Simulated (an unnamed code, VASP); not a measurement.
## Cross-check of SiTe2 between VASP and the unnamed code

One calculation is typed for both programs; each brings its own data sets. How far apart do they land? The cell is taken from a series of runs on this material, whose earlier steps may have relaxed, scaled, displaced or heated it; both programs get it as it stands.

Method: plane waves, with VASP 6.6.1 beside it; PBEsol, in the unnamed code.

**1. The starting structure**

The cell holds 3 atoms: 1 Si and 2 Te. Cell: a = 3.702 Å, b = 3.702 Å, c = 30.424 Å, α = 90.0°, β = 90.0°, γ = 120.0°. Vacuum lies along c.

**2. VASP: zone-centre phonons, PBEsol**

Second derivatives magnify differences that forces hide, and they need a tight electronic threshold.

Lines of VASP's logs that name or quote its potential files are left out.

Contents of INCAR:

```
SYSTEM = SiTe2
PREC = Accurate
ENCUT = 500
EDIFF = 1E-08
NELM = 120
ISMEAR = 1
SIGMA = 0.2
LREAL = .FALSE.
ALGO = Normal
GGA = PS
NBANDS = 14
LORBIT = 11
LWAVE = .FALSE.
LCHARG = .FALSE.
ISIF = 2
LDIPOL = .TRUE.
IDIPOL = 3
DIPOL = 0.5 0.5 0.329
LVHAR = .TRUE.
IBRION = 8
LASPH = .TRUE.
GGA_COMPAT = .FALSE.
NELMDL = -8
KPAR = 2
```

Contents of POSCAR:

```
SiTe2
1.0
    3.7022098315      0.0000000000      0.0000000000
   -1.8511049158      3.2062077642      0.0000000000
    0.0000000000      0.0000000000     30.4240000000
Si Te
1 2
Direct
    0.0000000000      0.0000000000      0.3286878780
    0.3333333333      0.6666666667      0.3821132048
    0.6666666667      0.3333333333      0.2752625512
```

Contents of KPOINTS:

```
Automatic mesh
0
Gamma
15 15 1
0 0 0
```

PAW data sets: Si and Te (PBE family, release 64).

The run is started by

```sh
$ mpirun -np 2 vasp_std
```

Numbers of over 12 decimals in the logs are rounded to 6 here.

What it wrote:

```text
[banner, memory and clock lines left out]
running    2 mpi-ranks, on    1 nodes
 distrk:  each k-point on    1 cores,    2 groups
 distr:  one band on    1 cores,    1 groups

 POSCAR found type information on POSCAR SiTe
 POSCAR found :  2 types and       3 ions
|                                                                             |
|               ----> ADVICE to this user running VASP <----                  |
|                                                                             |
|     You enforced a specific xc type in the INCAR file but a different       |
|     [... a line on the potential file left out ...]
|     I HOPE YOU KNOW WHAT YOU ARE DOING!                                     |
|                                                                             |

 LDA part: xc-table for (Slater+PW92), standard interpolation
 POSCAR, INCAR and KPOINTS ok, starting setup
 FFT: planning ... GRIDC
 FFT: planning ... GRID_SOFT
 FFT: planning ... GRID
 WAVECAR not read
 entering main loop
       N       E                     dE             d eps       ncg     rms          rms(c)
DAV:   1     0.105399328848E+03    0.10540E+03   -0.43034E+03   756   0.734E+02
DAV:   2    -0.260949109907E+01   -0.10801E+03   -0.10132E+03  1278   0.126E+02
DAV:   3    -0.124935096031E+02   -0.98840E+01   -0.97464E+01   998   0.480E+01
DAV:   4    -0.127811909316E+02   -0.28768E+00   -0.28698E+00  1056   0.101E+01
DAV:   5    -0.127911354752E+02   -0.99445E-02   -0.99437E-02  1242   0.197E+00
DAV:   6    -0.127912320175E+02   -0.96542E-04   -0.96542E-04  1110   0.165E-01
DAV:   7    -0.127912366265E+02   -0.46090E-05   -0.46090E-05  1254   0.317E-02
DAV:   8    -0.127912367549E+02   -0.12838E-06   -0.12798E-06  1162   0.380E-03    0.995E+00
DAV:   9    -0.126859872532E+02    0.10525E+00   -0.96020E-02   978   0.209E+00    0.540E+00
DAV:  10    -0.126539381662E+02    0.32049E-01   -0.71833E-02  1002   0.153E+00    0.536E-01
DAV:  11    -0.126533491957E+02    0.58897E-03   -0.83676E-03   996   0.575E-01    0.316E-01
DAV:  12    -0.126532155994E+02    0.13360E-03   -0.88591E-04  1202   0.175E-01    0.164E-01
DAV:  13    -0.126528762091E+02    0.33939E-03   -0.62814E-04   996   0.136E-01    0.136E-01
DAV:  14    -0.126530104729E+02   -0.13426E-03   -0.71515E-05   954   0.556E-02    0.314E-02
[...]
DAV:  22    -0.126534377662E+02   -0.42615E-05   -0.12263E-07   954   0.103E-03    0.581E-04
DAV:  23    -0.126534402568E+02   -0.24905E-05   -0.36539E-08   984   0.597E-04    0.407E-04
DAV:  24    -0.126534416763E+02   -0.14196E-05   -0.21524E-08   876   0.410E-04    0.420E-04
DAV:  25    -0.126534419807E+02   -0.30432E-06   -0.47872E-10   822   0.169E-04    0.142E-04
DAV:  26    -0.126534422460E+02   -0.26536E-06   -0.16091E-09   696   0.156E-04    0.130E-04
DAV:  27    -0.126534422721E+02   -0.26029E-07    0.47664E-10   792   0.588E-05    0.896E-05
DAV:  28    -0.126534422952E+02   -0.23126E-07    0.63373E-10   684   0.405E-05    0.364E-05
DAV:  29    -0.126534422985E+02   -0.33041E-08    0.70283E-10   762   0.190E-05
   1 F= -.12653442E+02 E0= -.12653188E+02  d E =-.763014E-03
 Linear response reoptimize wavefunctions to high precision
DAV:   1    -0.126534422998E+02   -0.13210E-08    0.72269E-10   636   0.117E-05
DAV:   2    -0.126534422998E+02   -0.25921E-10    0.71896E-10   798   0.582E-06
 Linear response DOF=           4
 Linear response progress:
  Degree of freedom:   1/  4
       N       E                     dE             d eps       ncg     rms          rms(c)
RMM:   1    -0.189005105141E-01   -0.18901E-01    0.11782E-02  4365   0.841E-01
RMM:   2    -0.164835252501E-01    0.24170E-02   -0.13940E-03  2886   0.211E-01    0.985E-02
RMM:   3    -0.165183084079E-01   -0.34783E-04   -0.75320E-05  2907   0.526E-02    0.553E-02
RMM:   4    -0.165988766348E-01   -0.80568E-04   -0.33498E-05  2918   0.296E-02    0.547E-03
RMM:   5    -0.165880652965E-01    0.10811E-04   -0.15665E-06  3067   0.766E-03    0.232E-03
RMM:   6    -0.165797528775E-01    0.83124E-05   -0.17499E-07  3162   0.228E-03    0.910E-04
RMM:   7    -0.165804099927E-01   -0.65712E-06   -0.99837E-09  3093   0.782E-04    0.262E-04
RMM:   8    -0.165810362105E-01   -0.62622E-06   -0.59569E-09  3254   0.220E-04    0.599E-05
RMM:   9    -0.165810994275E-01   -0.63217E-07   -0.37177E-10  3075   0.113E-04    0.417E-05
RMM:  10    -0.165811119122E-01   -0.12485E-07    0.49494E-09  3399   0.362E-05    0.519E-06
RMM:  11    -0.165811157139E-01   -0.38017E-08    0.66786E-10  3209   0.184E-05    0.294E-06
 first order change of Fermi-energy  -0.17069E-03
 force on displaced ion       1 direction 1 :  -4.206   0.000   0.000
 Linear response progress:
  Degree of freedom:   2/  4
       N       E                     dE             d eps       ncg     rms          rms(c)
RMM:   1    -0.342141093113E-01   -0.34214E-01    0.18221E-02  1832   0.894E-01
RMM:   2    -0.319834188303E-01    0.22307E-02   -0.17681E-03  1291   0.235E-01    0.230E-01
RMM:   3    -0.299292966812E-01    0.20541E-02   -0.48527E-03  1513   0.194E-01    0.161E-01
RMM:   4    -0.285234157182E-01    0.14059E-02   -0.70682E-04  1274   0.954E-02    0.627E-02
RMM:   5    -0.285580321443E-01   -0.34616E-04   -0.11318E-04  1290   0.463E-02    0.239E-02
RMM:   6    -0.285838676672E-01   -0.25836E-04   -0.39981E-06  1343   0.113E-02    0.168E-02
RMM:   7    -0.286274535793E-01   -0.43586E-04   -0.31754E-06  1376   0.838E-03    0.263E-03
RMM:   8    -0.286297953119E-01   -0.23417E-05   -0.11439E-07  1383   0.173E-03    0.126E-03
RMM:   9    -0.286486700172E-01   -0.18875E-04   -0.13997E-06  1371   0.403E-03    0.412E-04
RMM:  10    -0.286520783581E-01   -0.34083E-05   -0.79046E-08  1394   0.959E-04    0.310E-04
RMM:  11    -0.286554694516E-01   -0.33911E-05   -0.24417E-07  1377   0.130E-03    0.272E-04
RMM:  12    -0.286564134906E-01   -0.94404E-06   -0.79424E-08  1464   0.705E-04    0.956E-05
RMM:  13    -0.286563578109E-01    0.55680E-07    0.18883E-10  1449   0.511E-04    0.874E-05
RMM:  14    -0.286559205577E-01    0.43725E-06   -0.33517E-07  1485   0.323E-04    0.578E-05
RMM:  15    -0.286552748730E-01    0.64568E-06   -0.16790E-07  1468   0.231E-04    0.178E-05
RMM:  16    -0.286548909293E-01    0.38394E-06   -0.20285E-07  1459   0.810E-05    0.912E-06
RMM:  17    -0.286546803696E-01    0.21056E-06   -0.35287E-08  1458   0.371E-05    0.550E-06
RMM:  18    -0.286545882141E-01    0.92155E-07   -0.41164E-08  1353   0.234E-05    0.199E-06
RMM:  19    -0.286545872979E-01    0.91626E-09   -0.32394E-08  1268   0.115E-05    0.144E-06
 first order change of Fermi-energy   0.26994E-01
 force on displaced ion       1 direction 3 :  -0.000  -0.000  -4.780
 Linear response progress:
  Degree of freedom:   3/  4
       N       E                     dE             d eps       ncg     rms          rms(c)
RMM:   1    -0.406007674979E-01   -0.40601E-01    0.31628E-02  7621   0.104E+00
RMM:   2    -0.400762029442E-01    0.52456E-03   -0.20520E-03  5187   0.279E-01    0.703E-02
RMM:   3    -0.401378326321E-01   -0.61630E-04   -0.12806E-04  5136   0.672E-02    0.507E-02
RMM:   4    -0.402088382188E-01   -0.71006E-04   -0.20953E-05  5285   0.269E-02    0.141E-02
RMM:   5    -0.402342753257E-01   -0.25437E-04   -0.17858E-06  5494   0.863E-03    0.338E-03
RMM:   6    -0.402297215544E-01    0.45538E-05   -0.15517E-07  5628   0.257E-03    0.573E-04
RMM:   7    -0.402287070592E-01    0.10145E-05   -0.38731E-08  5851   0.743E-04    0.281E-04
RMM:   8    -0.402287641121E-01   -0.57053E-07    0.65547E-09  5741   0.284E-04    0.115E-04
RMM:   9    -0.402291476653E-01   -0.38355E-06    0.23816E-08  5833   0.165E-04    0.245E-05
RMM:  10    -0.402291218619E-01    0.25803E-07    0.38644E-08  5972   0.627E-05    0.106E-05
RMM:  11    -0.402291181950E-01    0.36670E-08   -0.26165E-09  5824   0.283E-05    0.610E-06
 first order change of Fermi-energy  -0.46938E-05
 force on displaced ion       2 direction 1 :  -2.729   0.003   0.004
 Linear response progress:
  Degree of freedom:   4/  4
       N       E                     dE             d eps       ncg     rms          rms(c)
RMM:   1    -0.891836268384E-01   -0.89184E-01    0.12613E-01  2149   0.146E+00
RMM:   2    -0.788897075584E-01    0.10294E-01   -0.66821E-03  1356   0.522E-01    0.213E-01
RMM:   3    -0.761767134271E-01    0.27130E-02   -0.81371E-03  1515   0.284E-01    0.180E-01
RMM:   4    -0.739762914387E-01    0.22004E-02   -0.94065E-04  1270   0.120E-01    0.653E-02
RMM:   5    -0.739577221619E-01    0.18569E-04   -0.16591E-04  1320   0.531E-02    0.219E-02
RMM:   6    -0.740334526808E-01   -0.75731E-04   -0.67772E-06  1353   0.142E-02    0.159E-02
RMM:   7    -0.741580924632E-01   -0.12464E-03   -0.73125E-06  1394   0.115E-02    0.306E-03
RMM:   8    -0.741707892279E-01   -0.12697E-04   -0.58861E-07  1404   0.324E-03    0.189E-03
RMM:   9    -0.742353836625E-01   -0.64594E-04   -0.18689E-06  1343   0.465E-03    0.887E-04
RMM:  10    -0.742505161318E-01   -0.15132E-04   -0.28691E-07  1390   0.159E-03    0.659E-04
RMM:  11    -0.742705689977E-01   -0.20053E-04   -0.10007E-06  1375   0.259E-03    0.350E-04
RMM:  12    -0.742709624644E-01   -0.39347E-06    0.67932E-08  1450   0.554E-04    0.300E-04
RMM:  13    -0.742730365999E-01   -0.20741E-05   -0.42590E-07  1459   0.993E-04    0.172E-04
RMM:  14    -0.742728747989E-01    0.16180E-06   -0.41000E-07  1451   0.608E-04    0.997E-05
RMM:  15    -0.742709532471E-01    0.19216E-05    0.10614E-07  1480   0.548E-04    0.933E-05
RMM:  16    -0.742705762150E-01    0.37703E-06    0.82466E-07  1437   0.132E-04    0.376E-05
RMM:  17    -0.742695716153E-01    0.10046E-05    0.10228E-07  1460   0.115E-04    0.154E-05
RMM:  18    -0.742693149057E-01    0.25671E-06    0.47116E-08  1479   0.651E-05    0.662E-06
RMM:  19    -0.742691746682E-01    0.14024E-06   -0.21055E-08  1422   0.328E-05    0.483E-06
RMM:  20    -0.742691251454E-01    0.49523E-07   -0.76344E-09  1393   0.224E-05    0.262E-06
RMM:  21    -0.742691985744E-01   -0.73429E-07    0.29970E-08  1367   0.193E-05    0.198E-06
RMM:  22    -0.742692305607E-01   -0.31986E-07    0.95388E-09  1174   0.133E-05    0.923E-07
RMM:  23    -0.742693243385E-01   -0.93778E-07   -0.86288E-09  1326   0.144E-05    0.102E-06
RMM:  24    -0.742693340080E-01   -0.96695E-08   -0.88185E-09  1046   0.124E-05    0.718E-07
 first order change of Fermi-energy   0.97492E+00
 force on displaced ion       2 direction 3 :   0.000  -0.000 -10.380
 Linear response finished
```

From OUTCAR (step 2):

```text
ion  position               nearest neighbor table
   1  0.000  0.000  0.329-   3 2.69   2 2.69   3 2.69   2 2.69   3 2.69   2 2.69
   2  0.333  0.667  0.382-   1 2.69   1 2.69   1 2.69
   3  0.667  0.333  0.275-   1 2.69   1 2.69   1 2.69

  LATTYP: Found a hexagonal cell.
 ALAT       =     3.7022098315
 C/A-ratio  =     8.2177946104

 Subroutine GETGRP returns: Found 12 space group operations
 (whereof  6 operations were pure point group operations)

The static configuration has the point symmetry C_3v.
 The point group associated with its full space group is D_3d.

 Found     27 irreducible k-points:

   k-points           NKPTS =     27   k-points in BZ     NKDIM =     27   number of bands    NBANDS=     14

   dimension x,y,z NGX =    28 NGY =   28 NGZ =  224
   dimension x,y,z NGXF=    56 NGYF=   56 NGZF=  448

   ENCUT  =  500.0 eV  36.75 Ry    6.06 a.u.   6.75  6.75 55.47*2*pi/ulx,y,z

   NELECT =      16.0000    total number of electrons

 k-points in reciprocal lattice and weights: Automatic mesh
   0.00000000  0.00000000  0.00000000       0.004
   0.06666667 -0.00000000  0.00000000       0.027
   0.13333333 -0.00000000  0.00000000       0.027
   0.20000000 -0.00000000  0.00000000       0.027
   0.26666667 -0.00000000  0.00000000       0.027
   0.33333333 -0.00000000  0.00000000       0.027
   0.40000000 -0.00000000  0.00000000       0.027
   0.46666667 -0.00000000  0.00000000       0.027
   0.06666667  0.06666667  0.00000000       0.027
[...]
0.33333333  0.26666667  0.00000000       0.053
   0.33333333  0.33333333  0.00000000       0.009

 dipolmoment           0.000000      0.000000      0.000000 electrons x Angstroem

 average (electrostatic) potential at core
       1 -92.0614       2 -96.3491       3 -96.3491

  Total        0.8390783      0.8390783      0.1181718     -0.0000000      0.0000000     -0.0000000
  in kB        3.7225803      3.7225803      0.5242706     -0.0000000      0.0000000     -0.0000000
  external PRESSURE =       2.6564771 kB  Pullay stress =       0.0000000 kB

  energy-cutoff  :      500.00
  volume of cell :      361.13
      direct lattice vectors                 reciprocal lattice vectors
     3.702209831  0.000000000  0.000000000     0.270108947  0.155947473  0.000000000
    -1.851104916  3.206207764  0.000000000     0.000000000  0.311894947  0.000000000
     0.000000000  0.000000000 30.424000000     0.000000000  0.000000000  0.032868788

 POSITION                                       TOTAL-FORCE (eV/Angst)
 -----------------------------------------------------------------------------------
      0.00000      0.00000     10.00000         0.000000      0.000000     -0.000000
     -0.00000      2.13747     11.62541        -0.000000      0.000000      0.037439
      1.85110      1.06874      8.37459         0.000000     -0.000000     -0.037439
 -----------------------------------------------------------------------------------
    total drift:                               -0.000000     -0.000000      0.000008

 Eigenvectors and eigenvalues of the dynamical matrix
 ----------------------------------------------------

   1 f  =    8.295035 THz    52.119241 2PiTHz  276.692578 cm-1    34.305492 meV
             X         Y         Z           dx          dy          dz
      0.000000  0.000000 10.000000     0.000000    0.000000    0.802208
     -0.000000  2.137472 11.625412    -0.000000   -0.000000   -0.422175
      1.851105  1.068736  8.374588    -0.000000   -0.000000   -0.422175

   2 f  =    6.376128 THz    40.062391 2PiTHz  212.684725 cm-1    26.369533 meV
             X         Y         Z           dx          dy          dz
      0.000000  0.000000 10.000000    -0.783467    0.535318   -0.000000
     -0.000000  2.137472 11.625412     0.184269   -0.125905   -0.000000
      1.851105  1.068736  8.374588     0.184269   -0.125905    0.000000

   3 f  =    6.376128 THz    40.062391 2PiTHz  212.684725 cm-1    26.369533 meV
             X         Y         Z           dx          dy          dz
      0.000000  0.000000 10.000000    -0.535318   -0.783467    0.000000
     -0.000000  2.137472 11.625412     0.125905    0.184269    0.000000
      1.851105  1.068736  8.374588     0.125905    0.184269   -0.000000

   4 f  =    4.481374 THz    28.157303 2PiTHz  149.482543 cm-1    18.533465 meV
             X         Y         Z           dx          dy          dz
      0.000000  0.000000 10.000000    -0.000000   -0.000000    0.000000
     -0.000000  2.137472 11.625412     0.000000    0.000000   -0.707107
      1.851105  1.068736  8.374588    -0.000000   -0.000000    0.707107

   5 f  =    2.530297 THz    15.898324 2PiTHz   84.401618 cm-1    10.464462 meV
             X         Y         Z           dx          dy          dz
      0.000000  0.000000 10.000000     0.000000   -0.000000   -0.000000
     -0.000000  2.137472 11.625412     0.583847   -0.398901   -0.000000
      1.851105  1.068736  8.374588    -0.583847    0.398901    0.000000

   6 f  =    2.530297 THz    15.898324 2PiTHz   84.401618 cm-1    10.464462 meV
             X         Y         Z           dx          dy          dz
      0.000000  0.000000 10.000000    -0.000000    0.000000    0.000000
     -0.000000  2.137472 11.625412     0.398901    0.583847    0.000000
      1.851105  1.068736  8.374588    -0.398901   -0.583847   -0.000000

   7 f/i=    0.005051 THz     0.031735 2PiTHz    0.168476 cm-1     0.020888 meV
             X         Y         Z           dx          dy          dz
      0.000000  0.000000 10.000000    -0.049796    0.311664   -0.000000
     -0.000000  2.137472 11.625412    -0.105861    0.662560   -0.000000
      1.851105  1.068736  8.374588    -0.105861    0.662560    0.000000

   8 f/i=    0.005051 THz     0.031735 2PiTHz    0.168476 cm-1     0.020888 meV
             X         Y         Z           dx          dy          dz
      0.000000  0.000000 10.000000    -0.311664   -0.049796    0.000000
     -0.000000  2.137472 11.625412    -0.662560   -0.105861    0.000000
      1.851105  1.068736  8.374588    -0.662560   -0.105861   -0.000000

   9 f/i=    2.744258 THz    17.242683 2PiTHz   91.538603 cm-1    11.349335 meV
             X         Y         Z           dx          dy          dz
      0.000000  0.000000 10.000000     0.000000    0.000000   -0.597045
     -0.000000  2.137472 11.625412     0.000000    0.000000   -0.567247
      1.851105  1.068736  8.374588     0.000000    0.000000   -0.567247

 ELASTIC MODULI CONTR FROM IONIC RELAXATION (kBar)
 Direction    XX          YY          ZZ          XY          YZ          ZX
 --------------------------------------------------------------------------------
 XX         -29.3732     -9.8198    -68.7567      0.0000     18.9148     -0.0000
 YY          -9.8198    -29.3732    -68.7567      0.0000    -18.9148      0.0000
 ZZ         -68.7567    -68.7567   -241.2418      0.0000     -0.0000     -0.0000
 XY           0.0000      0.0000      0.0000     -9.7767      0.0000     30.7154
 YZ          18.9148    -18.9148     -0.0000      0.0000    -36.5940      0.0000
 ZX          -0.0000      0.0000     -0.0000     30.7154      0.0000    -96.4980
 --------------------------------------------------------------------------------

 vacuum level on the upper side and lower side of the slab         2.524         2.524
```

Energies printed during the response cycles are not total energies of the cell. The PAW data sets were made with PBE, which is usual practice but a small mismatch for other functionals.

**Going back: the dipole correction in a response run**

The input of VASP's phonon run in step 2 combines linear response (IBRION = 8) with the dipole correction (LDIPOL). VASP doesn't warn of that, but in this version the combination can spoil the modes that move atoms along the normal. The modes show it: a free slab can be moved in any direction at no cost, so three of them must be zero, yet only two lie within 10 cm⁻¹ of zero.

The rerun leaves the dipole correction out. Changes to INCAR:

```diff
-LDIPOL = .TRUE.
-IDIPOL = 3
-DIPOL = 0.5 0.5 0.329
-LVHAR = .TRUE.
-KPAR = 2
+KPAR = 8
```

KPAR shares the k points among the ranks. The runs side by side:

| run | LDIPOL |
| --- | --- |
| first run | on |
| rerun | off |
| finite displacements | on |

The modes in cm⁻¹, with imaginary ones negative and each column sorted, so that a row need not be the same vibration throughout:

| no. | first run | rerun | finite displacements |
| --- | --- | --- | --- |
| 1 | -91.5 | -0.2 | -0.1 |
| 2 | -0.2 | -0.2 | 0.0 |
| 3 | -0.2 | 0.0 | 0.0 |
| 4 | 84.4 | 84.4 | 84.5 |
| 5 | 84.4 | 84.4 | 84.5 |
| 6 | 149.5 | 149.4 | 149.5 |
| 7 | 212.7 | 212.7 | 212.6 |
| 8 | 212.7 | 212.7 | 212.6 |
| 9 | 276.7 | 306.0 | 306.3 |

Finite displacements (IBRION = 6) are an independent check, and do work with the dipole correction. Row by row, the rerun and that check differ by at most 0.3 cm⁻¹. The first run was on 2 MPI ranks of AMD EPYC 7R43 (Zen 3), shared host. The new runs used another build of VASP 6.6.1, on 8 MPI ranks of AMD EPYC (Zen 3) in a virtual machine, shared host.

Row by row, the first run and the rerun differ most at no. 1 (-91.5 against -0.2 cm⁻¹) and no. 9 (276.7 against 306.0 cm⁻¹). The new values replace the first ones. The other numbers above are still those of the first settings.

(Part 1 of 2 ends here.)

[Lines on the potential files, build, host, timing and source positions are cut from VASP's logs without a mark.]

[Logs are printed without paths, hosts, clocks, repeated set-up lines and the standing remarks that a program may print on its own settings, such as how far it seeks lower states.]

[Hosts, paths, dates, database ids (printed as entryN), source tags and the programs' standing remarks are cut or masked in the printed files.]

[VASP runs that did not converge can be left out without a line of their own.]
